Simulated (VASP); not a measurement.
# PbSe (I4/mmm) in VASP: dielectric tensor with r2SCAN

Aim: the dielectric tensor of PbSe with r2SCAN.

Program: VASP 6.6.1. These are calculated values, not measurements. Logs are shortened: lines on timing, memory, paths and dates and some standing lists are left out, and cuts for length are marked.

### 1 The cell of the first run

The structure is tetragonal, space group I4/mmm (No. 139). Conventional cell: a = 4.543 Å, b = 4.543 Å, c = 6.126 Å, α = 90.00°, β = 90.00°, γ = 90.00°. Pb (site symmetry 4/mmm) has 6 Se at 3.06 to 3.21 Å within 4.0 Å. Se (site symmetry 4/mmm) has 6 Pb at 3.06 to 3.21 Å within 4.0 Å.

### 2 Dielectric tensor, r2SCAN (epitaxial xy strain +4.0%)

The input, INCAR:

```
PREC = Accurate ; ENCUT = 440
EDIFF = 1E-8 ; ISMEAR = 0
SIGMA = 0.01 ; LREAL = F
LASPH = T ; NELM = 120
ALGO = Normal ; ISIF = 2
LWAVE = F ; LCHARG = F
METAGGA = R2SCAN ; LMIXTAU = T
LCALCEPS = T ; GGA_COMPAT = F
KPAR = 8
```

The input, KPOINTS:

```
Automatic mesh
0
Gamma
  6 6 6
```

The input, POSCAR:

```
PbSe
1.0
    0.0000000000      3.2122503083      3.0630789625
    3.2122503083      0.0000000000      3.0630789625
    3.2122503083      3.2122503083      0.0000000000
Pb Se
1 1
Direct
    0.0000000000      0.0000000000      0.0000000000
    0.5000000000      0.5000000000      0.5000000000
```

Potentials or basis: VASP PAW PBE potentials, release 64 (Pb_d, Se).

On the command line:

```sh
> cat potpaw_PBE.64/Pb_d/POTCAR potpaw_PBE.64/Se/POTCAR > POTCAR
> mpirun -np 8 vasp_std > vasp.out
```

OUTCAR:

```text
PREC = Accurate
   ENCUT = 440
   EDIFF = 1E-8
   ISMEAR = 0
   LREAL = F
   LASPH = T
   NELM = 120
   ISIF = 2
   METAGGA = R2SCAN

 ion  position               nearest neighbor table
   1  0.000  0.000  0.000-   2 3.06   2 3.06   2 3.21   2 3.21   2 3.21   2 3.21
   2  0.500  0.500  0.500-   1 3.06   1 3.06   1 3.21   1 3.21   1 3.21   1 3.21

  LATTYP: Found a body centered tetragonal cell.
 ALAT       =     4.5428079517
 C/A-ratio  =     1.3485399317

  Lattice vectors:

 A1 = (   0.0000000000,  -3.2122503083,  -3.0630789625)
 A2 = (   0.0000000000,   3.2122503083,  -3.0630789625)
 A3 = (   3.2122503083,   0.0000000000,   3.0630789625)

Analysis of symmetry for initial positions (statically):
=====================================================================
 Subroutine PRICEL returns:
 Original cell was already a primitive cell.

 Routine SETGRP: Setting up the symmetry group for a
 body centered tetragonal supercell.

 Subroutine GETGRP returns: Found 16 space group operations
 (whereof 16 operations were pure point group operations)
 out of a pool of 16 trial point group operations.

The static configuration has the point symmetry D_4h.

Analysis of symmetry for dynamics (positions and initial velocities):
=====================================================================
 Subroutine PRICEL returns:
 Original cell was already a primitive cell.

 Routine SETGRP: Setting up the symmetry group for a
 body centered tetragonal supercell.

 Subroutine GETGRP returns: Found 16 space group operations
 (whereof 16 operations were pure point group operations)
 out of a pool of 16 trial point group operations.

The dynamic configuration has the point symmetry D_4h.

 Subroutine INISYM returns: Found 16 space group operations
 (whereof 16 operations are pure point group operations),
 and found     1 'primitive' translations

----------------------------------------------------------------------------------------

                                     Primitive cell

  volume of cell :      63.2131

  direct lattice vectors                    reciprocal lattice vectors
     0.000000000  3.212250308  3.063078963    -0.155654122  0.155654122  0.163234447
     3.212250308  0.000000000  3.063078963     0.155654122 -0.155654122  0.163234447
     3.212250308  3.212250308  0.000000000     0.155654122  0.155654122 -0.163234447
[... 142 lines left out ...]
 Fermi energy:         3.7907813324

 k-point     1 :       0.0000    0.0000    0.0000
  band No.  band energies     occupation
      1     -13.5960      2.00000
      2     -13.5909      2.00000
      3     -13.5756      2.00000
      4     -13.5756      2.00000
      5     -13.5621      2.00000
      6      -9.5971      2.00000
      7      -2.7481      2.00000
      8       1.8831      2.00000
      9       2.3093      2.00000
     10       2.3093      2.00000
     11   10000.0000      0.00000
     12   10000.0000      0.00000
     13   10000.0000      0.00000
     14   10000.0000      0.00000
[... 377 lines left out ...]
      1     -13.6441      2.00000
      2     -13.5806      2.00000
      3     -13.5769      2.00000
      4     -13.5634      2.00000
      5     -13.5463      2.00000
      6      -8.5660      2.00000
      7      -3.9533      2.00000
      8       0.0090      2.00000
      9       1.1836      2.00000
     10       1.5393      2.00000
     11   10000.0000      0.00000
     12   10000.0000      0.00000
     13   10000.0000      0.00000
     14   10000.0000      0.00000

 [... further k-points ...]

------------------------ aborting loop because EDIFF is reached ----------------------------------------

            Ionic dipole moment: p[ion]=(   -19.27350   -19.27350   -18.37847 ) |e| Angst

 Total electronic dipole moment: p[elc]=(     0.00026     0.00026     0.05502 ) |e| Angst

 MACROSCOPIC STATIC DIELECTRIC TENSOR (including local field effects)
 ------------------------------------------------------
          14.916232     0.000000     0.000000
           0.000000    14.916232     0.000000
           0.000000     0.000000    16.750223
 ------------------------------------------------------

 PIEZOELECTRIC TENSOR (including local field effects) (e Angst)
          XX          YY          ZZ          XY          YZ          ZX
  --------------------------------------------------------------------------------
  x     0.00000     0.00000     0.00000     0.00000     0.00000     0.00000
  y     0.00000     0.00000     0.00000     0.00000     0.00000     0.00000
  z     0.00000     0.00000     0.00000     0.00000     0.00000     0.00000

 PIEZOELECTRIC TENSOR (including local field effects) (C/m^2)
          XX          YY          ZZ          XY          YZ          ZX
  --------------------------------------------------------------------------------
  x     0.00000     0.00000     0.00000     0.00000     0.00000     0.00000
  y     0.00000     0.00000     0.00000     0.00000     0.00000     0.00000
  z     0.00000     0.00000     0.00000     0.00000     0.00000     0.00000

 BORN EFFECTIVE CHARGES (including local field effects) (in |e|, cummulative output)
 ---------------------------------------------------------------------------------
 ion    1
    1     4.41272     0.00000     0.00000
    2    -0.00000     4.41272     0.00000
    3     0.00000     0.00000     5.28915
 ion    2
    1    -4.41272     0.00000    -0.00000
    2     0.00000    -4.41272    -0.00000
    3     0.00000     0.00000    -5.28915

  FORCE on cell =-STRESS in cart. coord.  units (eV):
  Direction    XX          YY          ZZ          XY          YZ          ZX
  --------------------------------------------------------------------------------------
  -------------------------------------------------------------------------------------
  Total       -1.6716166     -1.6716166      0.0226979      0.0000000     -0.0000000      0.0000000
  in kB      -42.3682289    -42.3682289      0.5752924      0.0000000     -0.0000000      0.0000000
  external PRESSURE =     -28.0537218 kB  Pullay stress =       0.0000000 kB

 VOLUME and BASIS-vectors are now :
 -----------------------------------------------------------------------------
  energy-cutoff  :      440.00
  volume of cell :       63.21
      direct lattice vectors                 reciprocal lattice vectors
     0.000000000  3.212250308  3.063078963    -0.155654122  0.155654122  0.163234447
     3.212250308  0.000000000  3.063078963     0.155654122 -0.155654122  0.163234447
     3.212250308  3.212250308  0.000000000     0.155654122  0.155654122 -0.163234447

 POSITION                                       TOTAL-FORCE (eV/Angst)
 -----------------------------------------------------------------------------------
      0.00000      0.00000      0.00000         0.000000     -0.000000      0.000000
      3.21225      3.21225      3.06308        -0.000000      0.000000      0.000000
 -----------------------------------------------------------------------------------
    total drift:                               -0.000000      0.000000      0.000000

  FREE ENERGIE OF THE ION-ELECTRON SYSTEM (eV)
  ---------------------------------------------------
  free  energy   TOTEN  =       -71.8719508738 eV

  energy  without entropy=      -71.8719508738  energy(sigma->0) =      -71.87195087
```

OSZICAR:

```text
N       E                     dE             d eps       ncg     rms          rms(c)
DAV:   1     0.904268750767E+02    0.90427E+02   -0.88973E+03   840   0.128E+03
DAV:   2    -0.640484055601E+02   -0.15448E+03   -0.15163E+03   894   0.339E+02
[... lines left out ...]
DMP:  24    -0.718719508046E+02   -0.25491E-07   -0.21437E-07   952   0.227E-07   0.595E-07
DMP:  25    -0.718719508248E+02   -0.20238E-07   -0.17354E-07   952   0.183E-07   0.482E-07
DMP:  26    -0.718719508416E+02   -0.16784E-07   -0.14054E-07   952   0.149E-07   0.390E-07
DMP:  27    -0.718719508548E+02   -0.13250E-07   -0.11382E-07   952   0.120E-07   0.316E-07
DMP:  28    -0.718719508655E+02   -0.10648E-07   -0.92197E-08   952   0.975E-08   0.256E-07
DMP:  29    -0.718719508738E+02   -0.83312E-08   -0.74682E-08   952   0.789E-08   0.207E-07
   1 F= -.71871951E+02 E0= -.71871951E+02  d E =-.136494E-17
```

It took 13 min on 8 MPI ranks of Intel Xeon Platinum 8375C at 2.90GHz (Ice Lake), shared host; peak memory 0.46 GiB.

Results:

| Quantity | Value |
| --- | --- |
| Band gap on the k mesh | 0.81 eV |
| Electronic dielectric tensor (diagonal) | 14.92, 14.92, 16.75 |
| Born charges (mean of the diagonal) | Pb +4.70; Se -4.70 e |

Electronic dielectric tensor:
```
14.92  0.00  0.00
 0.00 14.92  0.00
 0.00  0.00 16.75
```

Born effective charge tensors (e):
atom 1, Pb
```
4.41 0.00 0.00
0.00 4.41 0.00
0.00 0.00 5.29
```
atom 2, Se
```
-4.41  0.00  0.00
 0.00 -4.41  0.00
 0.00  0.00 -5.29
```

Dipole moments of the cell (e·Å, modulo the quantum; the electronic one includes what the last applied field induces): ionic -19.273, -19.273, -18.378; electronic 0.000, 0.000, 0.055

Caveat: the cell differs from its parent crystal (epitaxial xy strain +4.0%); the PAW data sets were made with another functional, which shifts forces and pressure a little; spin-orbit coupling is left out, which moves the levels of the heavy elements.

Follow-up:

There is a warning in the output of the VASP run above:

```
One or more components of EFIELD_PEAD are too large for comfort. In
all probability, you are too near to the onset of Zener tunneling.
Possible SOLUTIONS:
) Choose a smaller electric field.
) Use a less dense grid of k-points.
```

The finite field is too strong for this gap and k mesh. Near the onset of Zener tunnelling the polarised state is no longer stable, and the response needn't be linear. A weaker field also needs a tight EDIFF, as the signal shrinks with it.

So the calculation was run again with this line in the INCAR, all else as before:

```
EFIELD_PEAD = 0.002 0.002 0.002
```

The warning no longer appears.

|  | first run | second run |
| --- | --- | --- |
| electronic dielectric constant, mean of the diagonal | 15.53 | 15.49 |
| largest Born charge in size, mean of the diagonal (e) | 4.70 | 4.77 |

With the change the largest Born charge rises by 0.07 e. The weaker field's signal is nearer the noise of the electronic convergence, so the difference is a guide to the uncertainty rather than a correction.

Both runs used VASP 6.6.1, the later one in a build with local bug fixes that don't change this comparison. The second took 29 min on one core of an Intel Xeon Platinum 8259CL, on a shared host.
